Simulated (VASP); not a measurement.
Crystal: Be3CdO4.

```
CELL_PARAMETERS angstrom
2.90448 0.04984 0.00465
0.04984 2.84734 -0.02894
0.01417 -0.08821 8.69625
ATOMIC_POSITIONS crystal
Be 0.51109 0.49976 0.71396
Be 0.99981 0.99386 0.50314
Be 0.51149 0.50290 0.27595
Cd 0.99783 0.00518 0.98710
O 0.97853 0.48018 0.60615
O 0.55618 0.99688 0.78813
O 0.49321 0.92836 0.38763
O 0.99888 0.52126 0.18925
```

The cell was built by a generator and needn't be a form met in nature.

* Program: VASP 6.6.1
* Task: relaxation of cell and atoms
* Functional: PBE
* Potentials or basis: VASP PAW PBE potentials, release 64 (Be, Cd, O)
* Cutoff: 520 eV
* k mesh: 6 × 6 × 2
* Occupations: gaussian, width 0.05 eV
* Spin: no spin polarisation

At the start: pressure 2.4 GPa; volume 8.99 Å³/atom.

Problem. How do energy, volume and symmetry change on relaxing?

Solution. Over 16 steps the energy falls by 119.4 meV/atom and the volume is 8.92 Å³/atom (-0.8 %); space group C2 (No. 5, to 0.05 Å).

The path:
| step | energy change (eV) | largest force (eV/Å) | pressure (GPa) | volume (Å³) |
| --- | --- | --- | --- | --- |
| 1 | 0.0000 | 3.0603 | 2.40 | 71.89 |
| 2 | -0.7944 | 0.8779 | -3.32 | 73.28 |
| 3 | -0.7947 | 0.8755 | -3.32 | 73.25 |
| 4 | -0.9117 | 0.5088 | 0.23 | 71.42 |
| 5 | -0.9194 | 0.5127 | 1.70 | 70.83 |
| 6 | -0.9443 | 0.3132 | -0.11 | 71.38 |
| 7 | -0.9445 | 0.2512 | 0.04 | 71.33 |
| 8 | -0.9515 | 0.1205 | -0.28 | 71.45 |
| 9 | -0.9521 | 0.1401 | -0.40 | 71.50 |
| 10 | -0.9541 | 0.0771 | 0.15 | 71.29 |
| 11 | -0.9541 | 0.0702 | 0.11 | 71.31 |
| 12 | -0.9548 | 0.0367 | 0.07 | 71.33 |
| 13 | -0.9549 | 0.0480 | 0.06 | 71.34 |
| 14 | -0.9551 | 0.0319 | -0.06 | 71.39 |
| 15 | -0.9551 | 0.0305 | -0.09 | 71.38 |
| 16 | -0.9552 | 0.0143 | 0.03 | 71.35 |

Final structure:
```
Be Cd O
1.0
     2.86145   -0.00006   -0.00401
    -0.00086    2.86152    0.00355
    -0.01286    0.01028    8.71363
Be Cd O
3 1 4
Direct
  0.50691 0.48828 0.70252
  0.00498 0.99031 0.49398
  0.50256 0.49149 0.28540
  0.01259 0.99693 0.99383
  0.00571 0.48954 0.59791
  0.50848 0.98766 0.80344
  0.50400 0.99091 0.39002
  0.00177 0.49325 0.18422
```

Run time: the PBE cell relaxation behind this (8 atoms in its input) took 2.9 min on one MPI rank of Intel Xeon Platinum 8488C (Sapphire Rapids). The command was `mpirun -np 1 vasp_std > vasp.out`. The host was shared with other jobs.

A closer look at the VASP input:

There is a warning in the output of the VASP run above:

```
You have a (more or less) 'small supercell' and for smaller cells
it is recommended to use the reciprocal-space projection scheme!
The real-space optimization is not efficient for small cells and it
is also less accurate ...
Therefore, set LREAL=.FALSE. in the INCAR file.
```

LREAL = Auto evaluates the projectors on a real-space grid. That approximation is meant to save time in large cells, and LREAL = .FALSE. avoids its error.

So the calculation was run again with this line in the INCAR, and nothing else changed:

```
LREAL = .FALSE.
```

The warning no longer appears.

|  | first run | second run |
| --- | --- | --- |
| relaxed volume per atom (Å³) | 8.92 | 8.92 |
| relaxed length of the second cell vector (Å) | 2.862 | 2.862 |

Here the values hardly move, which could only be known by checking.

Both runs used VASP 6.6.1, the later one in a build with local bug fixes. The second took 132 s on one core of an Intel Xeon 6975P-C, on a shared host.
